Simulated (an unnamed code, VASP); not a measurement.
# Cross-check of SnO2 between VASP and the unnamed code, part 2 of 3

Aim: how closely do two programs agree when they are given the same cell, functional and k mesh? The cell is taken from a series of runs on this material, whose earlier steps may have relaxed, scaled, displaced or heated it; both programs get it as it stands.

VASP 6.6.1 and the unnamed code.

So far: Set-up; VASP: zone-centre phonons, PBE, pair 1.

## Step 3: unnamed code: zone-centre phonons, PBE, pair 1

Level of this step: the unnamed code beside VASP: Kohn-Sham DFT, plane waves, PBE (unnamed code).

The unnamed code runs on its PAW soft_1 files.

The same cell, functional and mesh now go to the unnamed code, which takes its cutoff from its data sets.

Input file input.yaml:

```yaml
crystal:
  lattice:
    - [3.2254830621, 0.0, 0.0]
    - [-1.612741531, 2.6859137224, 0.0]
    - [0.0, 0.0, 28.7]
  atoms:
    - { symbol: Sn, position: [0.3321384996, 0.6642769993, 0.3484320557] }
    - { symbol: O, position: [0.6672640835, 0.3345281671, 0.3911473474] }
    - { symbol: O, position: [0.6672640835, 0.3345281671, 0.3057167641] }
  periodic: [true, true, false]
kpoints:
  mp_grid: { grid: [12, 12, 1] }
hamiltonian:
  xc: pbe
  pseudopotentials: { kind: paw, paw: { folder: soft_1 } }
scf:
  occupations: { method: fixed }
output:
  eigenvalues: true
phonons:
  method: dfpt
```

On the command line:

```sh
$ dft run input.yaml --threads 4 --pin off --max-ram 16384MiB --backend cpu --events-out ev --progress --plain --runs-dir out
```

Numbers of over 12 decimals in the logs are rounded to 6 here.

Output:

```text
Warning: crystal.symmetry: narrowed to the stabiliser of the run's FFT grids — unitary ops 4 → 2. A phonons.method: dfpt run fills in the rows of the dynamical matrix that it does not solve by its symmetry operations, which is exact only for operations that map its FFT grids onto themselves: filled in by any other, the frequencies could depend on the order in which like atoms are typed, or, by more than the grids' own error, on where the crystal sits among the grids' points. Excluded: 2 operations. The run can therefore solve more perturbations, solve them on more k-points, or both, and cost more. [rest of the remark cut]
Engine: dft, aarch64-unknown-linux-gnu
Pseudopotentials: kind: paw
Pseudopotential: Sn, paw, valence charge 14, recommended cutoff 420 eV (normal), soft_1/Sn.paw
Pseudopotential: O, paw, valence charge 6, recommended cutoff 420 eV (normal), soft_1/O.paw
Functional definition: PBE
  parameter kappa = 0.804
  parameter beta = 0.066725
  exchange = pbe_x(kappa = kappa, mu = beta*pi^2/3)
  correlation = pbe_c(beta = beta)
Crystal: 3 atoms, lattice volume = 248.639 Å³
Basis set: ecut = 420 eV, 4871 PW (Γ), exchange–correlation on 48×48×384 points (8 copies of the dense FFT grid, shifted against one another)
Bands: 17, of which v1, the nominal top of the filled ones, is band 13 counted from 1 (12 counted from 0)
Symmetry: 4 space group operations
k-points: 43 of 144 (irreducible under 2 space group operations, time reversal used)
Non-local potential: Sn, projectors of the file, l = 0: 2, l = 1: 2, l = 2: 2, l = 3: 1
Non-local potential: O, projectors of the file, l = 0: 2, l = 1: 2, l = 2: 1
PAW form: soft (Blöchl's): semilocal exchange-correlation on the pseudo side does not see the compensation charge
PAW one-centre angular grid: Sn, 590 points (default); XC on 64 Gauss nodes
PAW one-centre angular grid: O, 110 points (default); XC on 64 Gauss nodes
Initial density: superposition of atomic densities (neutral atoms: chi_scale 0, normalization atom)
Initial wavefunctions: pseudopotential atomic-orbital guess
Functional: x = pbe(κ = 0.804, μ = 0.219515), c = pbe(β = 0.066725)
SCF iter   1: F=—  HF=-7160.084042 eV  |F-HF|=—  |Δ(HF+E_count)|=         —  Δρ=6.10e-2  dr2=1.14e1  ethr=3.10e-3  ⟨swp⟩=7.3  Hψ=4413  notcnv=0  defer=85
preconditioner: auto → none  [insulator: Δε(μ)=2.176 eV  Ē_g=18.324 eV  n_scr=16 (ndim 8)  ℏωp=12.0 eV  f_vac=0.800  ε∞_Penn≈1.4]
SCF iter   2: F=—  HF=-7158.622517 eV  |F-HF|=—  |Δ(HF+E_count)|=    1.46e0  Δρ=5.43e-2  dr2=5.96e0  ethr=3.10e-3  ⟨swp⟩=5.4  Hψ=2842  notcnv=0  defer=84
SCF iter   3: F=—  HF=-7157.112887 eV  |F-HF|=—  |Δ(HF+E_count)|=    1.51e0  Δρ=9.95e-3  dr2=1.20e-1  ethr=3.10e-3  ⟨swp⟩=5.2  Hψ=2605  notcnv=0  defer=83
SCF iter   4: F=—  HF=-7157.097999 eV  |F-HF|=—  |Δ(HF+E_count)|=   1.49e-2  Δρ=1.75e-3  dr2=1.13e-2  ethr=4.63e-4  ⟨swp⟩=3.8  Hψ=1901  notcnv=0  defer=83
SCF iter   5: F=—  HF=-7157.093954 eV  |F-HF|=—  |Δ(HF+E_count)|=   4.04e-3  Δρ=6.58e-4  dr2=8.45e-4  ethr=4.35e-5  ⟨swp⟩=3.4  Hψ=1525  notcnv=0  defer=86
SCF iter   6: F=—  HF=-7157.093695 eV  |F-HF|=—  |Δ(HF+E_count)|=   2.59e-4  Δρ=1.89e-4  dr2=6.71e-5  ethr=3.25e-6  ⟨swp⟩=3.6  Hψ=1793  notcnv=0  defer=86
SCF iter   7: F=—  HF=-7157.093685 eV  |F-HF|=—  |Δ(HF+E_count)|=   1.02e-5  Δρ=4.74e-5  dr2=3.25e-6  ethr=2.58e-7  ⟨swp⟩=3.1  Hψ=1630  notcnv=0  defer=86
SCF iter   8: F=—  HF=-7157.093683 eV  |F-HF|=—  |Δ(HF+E_count)|=   1.58e-6  Δρ=7.03e-6  dr2=6.99e-8  ethr=1.25e-8  ⟨swp⟩=3.0  Hψ=1641  notcnv=0  defer=84
SCF iter   9: F=—  HF=-7157.093685 eV  |F-HF|=—  |Δ(HF+E_count)|=   2.17e-6  Δρ=7.33e-7  dr2=1.34e-9  ethr=2.69e-10  ⟨swp⟩=3.8  Hψ=1644  notcnv=0  defer=84
SCF iter  10: F=-7157.093685 eV  HF=-7157.093685 eV  |F-HF|=7.09e-11  |Δ(HF+E_count)|=  3.05e-10  Δρ=1.35e-7  dr2=2.48e-11  ethr=1.00e-12  ⟨swp⟩=23.5  Hψ=9064  notcnv=0
SCF 1 converged in 10 iterations: F = -7157.093685 eV  dr2 = 2.48e-11
  greatest PAW one-centre occupation: 0.994 electrons in one spin orbital (limit 2), on the Sn atom at site 0 (counted from 0), in its partial waves of l = 2
DFPT response loops at Γ: preconditioner auto → none (the input reference at scf.mixing.eps_inf says where Resta's filter doesn't serve); β = 0.50; Broyden in place of MSR1
SCF converged after 10 iterations
Free energy (F): -7157.093685 eV
Harris-Foulkes:  -7157.093685 eV  (|F-HF|=7.09e-11)
Internal energy: -7157.093685 eV  (E = F + TS)
E sigma→0 (E₀):  -7157.093685 eV
Fermi energy:    -8.311914 eV
--- Per-component energies (eV) ---
  E_band       = -523.508712
  E_kinetic    = 501.376681
  E_local      = -44417.624527  (includes V_loc(G=0)·N_el)
  E_nonlocal   = 249.097915
  E_hartree    = 21908.149999
  E_xc         = -266.849410
  E_vxc        = -260.297163  (∫ρ·V_xc dr)
  E_paw        = -4696.340600  (= ΣΔE_a)
  E_vpaw       = -412.362899  (= ΣTr[D̂ρ^β])
  E_aug_tail   = 0.001697  (compensation charges beyond the density's cutoff)
  E_ewald      = 19565.094560
  E_smearing   = -0.000000  (= −TS)
  E_closure    = -0.000000  (closes the sum)
  Σ components = -7157.093685   (vs F -7157.093685, Δ=0.00e0)
--- Band table (eV; the first three rows and the last of 43) ---
  k-point 0: bands = [... 9 lower, -9.7452, -9.2787, -9.1597, -8.9048, -7.9240, -3.0270, -0.3558, -0.1151]
  k-point 1: bands = [... 9 lower, -10.0000, -9.4099, -9.2937, -8.8703, -7.5182, -2.6983, -0.2317, 0.0264]
  k-point 2: bands = [... 9 lower, -10.2640, -10.0041, -9.3340, -8.7719, -6.7863, -1.8942, -0.3209, 0.1877]
  k-point 42: bands = [... 9 lower, -11.4731, -11.3676, -9.9015, -8.3839, -4.6439, -2.9942, 0.8739, 0.9809]
--- Phonons (Γ-DFPT): 9 representative perturbations + reference, on 43 of 144 k-points (Σ response iterations 42) ---
  ASR residual: 9.515e-5 → 0.000e0 eV/Å²; symmetrization residual: 1.490e-5 eV/Å²
  The last average, over the group as it would stand without the narrowing to the FFT grids, took up to 2.503e-6 eV/Å² of the zone centre's force constants
  ASR residual per site (eV/Å²): 8.54e-5 9.52e-5 7.15e-5
  Γ frequencies (cm⁻¹): -175.16 -115.46 0.00 0.00 0.00 287.30 309.09 484.74 614.32
  non-analytic LO–TO correction: not included (Born effective charges unavailable; polar crystals: no LO–TO splitting at Γ)
```

Elapsed: 49 s, on 4 threads of Arm Neoverse V1, shared host; peak memory 0.98 GiB.

Reading the cycles: dr2 is the Hartree energy of the density residual (eV), the measure of convergence; HF is the Harris–Foulkes estimate of the energy, which meets the free energy F at convergence.

## Step 4: Differences

Known differences besides the potentials themselves: fixed occupations in the unnamed code, narrow Gaussian smearing in VASP; the unnamed code cuts the interaction across the vacuum, VASP repeats the sheet with a dipole correction (LDIPOL); the cutoff is 420 eV in the unnamed code and 600 eV in VASP. Total energies have different zeros and are not compared.

Compared:

```
                              quantity  unnamed  VASP  difference
frequency 3 of the sorted lists (cm⁻¹)     0.0  -36.5       +36.5
```

That frequency is where the two lists differ most. Here are all the zone-centre modes by rising frequency (cm⁻¹; imaginary ones negative). Three are rigid translations and should lie at zero:

```
program                                                          modes
 unnamed     -175.2, -115.5, 0.0, 0.0, 0.0, 287.3, 309.1, 484.7, 614.3
   VASP  -166.3, -103.5, -36.5, -0.2, -0.2, 292.9, 314.1, 510.5, 615.6
```

Not compared: the zone-centre modes one by one (VASP has an acoustic mode far from zero). Where the cell holds vacuum, a pressure given here is an average over it and none of the material.

## Step 5: unnamed code: zone-centre phonons, PBE, pair 2

Second derivatives magnify differences that forces hide, and they need a tight electronic threshold.

The cell is taken from a series of runs on this material, whose earlier steps may have relaxed, scaled, displaced or heated it; both programs get it as it stands.

input.yaml, the sections that differ from step 3:

```yaml
crystal:
  lattice:
    - [3.1014260212, 0.0, 0.0]
    - [-1.5507130106, 2.7933502712, 0.0]
    - [0.0, 0.0, 28.7]
  atoms:
    - { symbol: Sn, position: [0.3341663637, 0.6683327274, 0.3484320557] }
    - { symbol: O, position: [0.6662501514, 0.3325003029, 0.3911488716] }
    - { symbol: O, position: [0.6662501514, 0.3325003029, 0.3057152399] }
  periodic: [true, true, false]
# kpoints, hamiltonian, scf, output, phonons: as in step 3
```

Output:

```text
[...]
Crystal: 3 atoms, lattice volume = 248.639 Å³
Basis set: ecut = 420 eV, 4855 PW (Γ), exchange–correlation on 48×48×384 points (8 copies of the dense FFT grid, shifted against one another)
Bands: 17, of which v1, the nominal top of the filled ones, is band 13 counted from 1 (12 counted from 0)
Symmetry: 4 space group operations
[...]
k-point 2: bands = [... 9 lower, -10.1182, -10.0244, -9.1787, -8.7792, -6.7691, -1.9259, -0.5580, 0.1876]
  k-point 42: bands = [... 9 lower, -11.5057, -11.3363, -9.8981, -8.3648, -4.5673, -3.3773, 0.6443, 0.9838]
[...]
ASR residual: 1.902e-4 → 0.000e0 eV/Å²; symmetrization residual: 1.274e-5 eV/Å²
[...]
ASR residual per site (eV/Å²): 1.90e-4 3.20e-5 3.49e-5
  Γ frequencies (cm⁻¹): -175.67 -114.07 0.00 0.00 0.00 287.11 309.43 484.73 614.30
[...]
[key lines of the parts left out:]
SCF converged after 10 iterations
Free energy (F): -7157.092639 eV
Fermi energy:    -8.312182 eV
```

Run time: 50 s. Hardware: 4 threads of Arm Neoverse V1, shared host; peak memory 0.98 GiB.

## Step 6: VASP: zone-centre phonons, PBE, pair 2

The same cell, functional and mesh now go to VASP, with its own data sets.

Input file INCAR:

```
SYSTEM = SnO2
PREC = Accurate
ENCUT = 600
EDIFF = 1E-08
NELM = 120
ISMEAR = 0
SIGMA = 0.01
LREAL = .FALSE.
ALGO = Normal
GGA = PE
NBANDS = 19
LORBIT = 11
LWAVE = .FALSE.
LCHARG = .FALSE.
ISIF = 2
LDIPOL = .TRUE.
IDIPOL = 3
DIPOL = 0.5 0.5 0.348
LVHAR = .TRUE.
IBRION = 8
LASPH = .TRUE.
GGA_COMPAT = .FALSE.
EFERMI = MIDGAP
NELMDL = -8
KPAR = 2
```

Input file POSCAR:

```
SnO2
1.0
    3.1014260212      0.0000000000      0.0000000000
   -1.5507130106      2.7933502712      0.0000000000
    0.0000000000      0.0000000000     28.7000000000
Sn O
1 2
Direct
    0.3341663637      0.6683327274      0.3484320557
    0.6662501514      0.3325003029      0.3911488716
    0.6662501514      0.3325003029      0.3057152399
```

Input file KPOINTS:

```
Automatic mesh
0
Gamma
12 12 1
0 0 0
```

The projector-augmented-wave data sets are Sn_d and O (PBE family, release 64).

On the command line:

```sh
$ mpirun -np 2 vasp_std
```

Output:

```text
[... set-up lines as in an earlier step ...]
 entering main loop
       N       E                     dE             d eps       ncg     rms          rms(c)
DAV:   1     0.250969588395E+03    0.25097E+03   -0.12312E+04  1826   0.124E+03
DAV:   2     0.189691727206E+02   -0.23200E+03   -0.22283E+03  2255   0.281E+02
DAV:   3    -0.184533981005E+02   -0.37423E+02   -0.36766E+02  1942   0.134E+02
DAV:   4    -0.196816263279E+02   -0.12282E+01   -0.12272E+01  2331   0.298E+01
[...]
DAV:  26    -0.166797219246E+02   -0.34446E-07   -0.14434E-10  1768   0.194E-04    0.103E-05
DAV:  27    -0.166797219544E+02   -0.29819E-07   -0.22025E-11  1622   0.856E-05    0.848E-06
DAV:  28    -0.166797219621E+02   -0.77139E-08    0.99099E-11  1543   0.651E-05
   1 F= -.16679722E+02 E0= -.16679722E+02  d E =-.145084-143
 Linear response reoptimize wavefunctions to high precision
DAV:   1    -0.166797219660E+02   -0.38594E-08    0.11451E-10  1596   0.468E-05
DAV:   2    -0.166797219660E+02    0.36380E-11    0.12073E-10  1343   0.179E-05
 Linear response DOF=           6
 Linear response progress:
[...]
RMM:  12    -0.358034374960E+00   -0.10798E-06   -0.82643E-08  3367   0.107E-04    0.444E-06
RMM:  13    -0.358034339170E+00    0.35790E-07    0.88536E-09  3377   0.539E-05    0.125E-06
RMM:  14    -0.358034337719E+00    0.14513E-08    0.12145E-08  3378   0.303E-05    0.912E-07
 first order change of Fermi-energy  -0.60286E-01
 force on displaced ion       2 direction 2 :  -0.000  -1.179   0.459
 Linear response progress:
  Degree of freedom:   6/  6
       N       E                     dE             d eps       ncg     rms          rms(c)
RMM:   1    -0.407532435002E+00   -0.40753E+00    0.31176E-01  3734   0.424E+00
RMM:   2    -0.391495370702E+00    0.16037E-01   -0.21951E-02  3152   0.109E+00    0.433E-01
RMM:   3    -0.393916171177E+00   -0.24208E-02   -0.20549E-02  3044   0.794E-01    0.516E-01
RMM:   4    -0.389486485601E+00    0.44297E-02   -0.51298E-03  2921   0.429E-01    0.660E-02
[...]
RMM:  22    -0.390403761055E+00   -0.46822E-07   -0.51995E-09  3060   0.169E-05    0.284E-07
RMM:  23    -0.390403779541E+00   -0.18485E-07   -0.61673E-09  3019   0.136E-05    0.117E-07
RMM:  24    -0.390403788439E+00   -0.88981E-08    0.44608E-09  2795   0.129E-05    0.765E-08
 first order change of Fermi-energy  -0.79067E+00
 force on displaced ion       2 direction 3 :   0.000   0.526 -17.595
 Linear response finished
```

OUTCAR, selected parts (step 6):

```text
  Total       -0.7531238     -2.9065893      0.0742171      0.0000000      0.0000000      0.0000000
  in kB       -4.8529770    -18.7294722      0.4782402      0.0000000      0.0000000      0.0000000
  external PRESSURE =      -7.7014030 kB  Pullay stress =       0.0000000 kB

 POSITION                                       TOTAL-FORCE (eV/Angst)
 -----------------------------------------------------------------------------------
      0.00000      1.86689     10.00000         0.000000      0.014396      0.000000
      1.55071      0.92879     11.22597        -0.000000     -0.007198      0.062153
      1.55071      0.92879      8.77403        -0.000000     -0.007198     -0.062153
 -----------------------------------------------------------------------------------
    total drift:                                0.000001      0.000423     -0.000086

[... 1 part as in an earlier step ...]

[... 1 further part left out ...]
```

## Step 7: Differences

The two programs side by side:

```
                              quantity  unnamed  VASP  difference
frequency 3 of the sorted lists (cm⁻¹)     0.0  -36.7       +36.7
```

That frequency is where the two lists differ most. Here are all the zone-centre modes by rising frequency (cm⁻¹; imaginary ones negative). Three are rigid translations and should lie at zero:

```
program                                                         modes
 unnamed    -175.7, -114.1, 0.0, 0.0, 0.0, 287.1, 309.4, 484.7, 614.3
   VASP  -167.2, -100.9, -36.7, -0.1, 0.0, 292.8, 314.8, 510.5, 615.7
```

Not compared: the zone-centre modes one by one (VASP has an acoustic mode far from zero). Where the cell holds vacuum, a pressure given here is an average over it and none of the material.

## Going back: the dipole correction in a response run

The input of VASP's phonon run in step 6 combines linear response (IBRION = 8) with the dipole correction (LDIPOL). VASP doesn't warn of that, but in this version the combination can spoil the modes that move atoms along the normal. The modes show it: a free slab can be moved in any direction at no cost, so three of them must be zero, yet only two lie within 10 cm⁻¹ of zero.

The rerun leaves the dipole correction out. Changes to INCAR:

```diff
-LDIPOL = .TRUE.
-IDIPOL = 3
-DIPOL = 0.5 0.5 0.348
-LVHAR = .TRUE.
-KPAR = 2
+KPAR = 8
```

KPAR shares the k points among the ranks. The runs of the test:

| run | LDIPOL |
| --- | --- |
| first run | on |
| rerun | off |
| finite displacements | on |

The modes in cm⁻¹, with imaginary ones negative and each column sorted, so that a row need not be the same vibration throughout:

| no. | first run | rerun | finite displacements | unnamed code, unchanged |
| --- | --- | --- | --- | --- |
| 1 | -167.2 | -167.1 | -169.5 | -175.7 |
| 2 | -100.9 | -100.9 | -103.7 | -114.1 |
| 3 | -36.7 | -0.1 | -0.1 | 0.0 |
| 4 | -0.1 | 0.0 | -0.1 | 0.0 |
| 5 | 0.0 | 0.3 | 0.2 | 0.0 |
| 6 | 292.8 | 292.8 | 292.7 | 287.1 |
| 7 | 314.8 | 314.8 | 314.7 | 309.4 |
| 8 | 510.5 | 483.6 | 486.1 | 484.7 |
| 9 | 615.7 | 615.0 | 614.8 | 614.3 |

Finite displacements (IBRION = 6) are an independent check, and do work with the dipole correction. Row by row, the rerun and that check differ by at most 2.8 cm⁻¹. The first run was on 2 MPI ranks of Intel Xeon Platinum 8488C (Sapphire Rapids), shared host. The new runs used another build of VASP 6.6.1, on 8 MPI ranks of AMD EPYC (Zen 3) in a virtual machine, shared host.

Other runs of this study shared this setting, and were rerun too (modes are numbered from the lowest):

| run | quantity | first | rerun |
| --- | --- | --- | --- |
| PBE phonon run, first cell vector 3.225 Å | mode 3 (cm⁻¹) | -36.5 | -0.2 |
|  | mode 8 (cm⁻¹) | 510.5 | 483.6 |

Row by row, the first run and the rerun differ most at no. 3 (-36.7 against -0.1 cm⁻¹) and no. 8 (510.5 against 483.6 cm⁻¹). Row by row, the rerun and the unnamed code differ most at no. 1 (-167.1 against -175.7 cm⁻¹) and no. 2 (-100.9 against -114.1 cm⁻¹). These values supersede the first ones. Other numbers and conclusions above still rest on the first settings, and may be off too.

(Continued in part 3 of 3.)

[Lines on the potential files, build, host, timing and source positions are cut from VASP's logs without a mark.]

[Logs are printed without paths, hosts, clocks, repeated set-up lines and the standing remarks that a program may print on its own settings, such as how far it seeks lower states.]

[Hosts, paths, dates, database ids (printed as entryN), source tags and the programs' standing remarks are cut or masked in the printed files.]

[VASP runs that did not converge can be left out without a line of their own.]
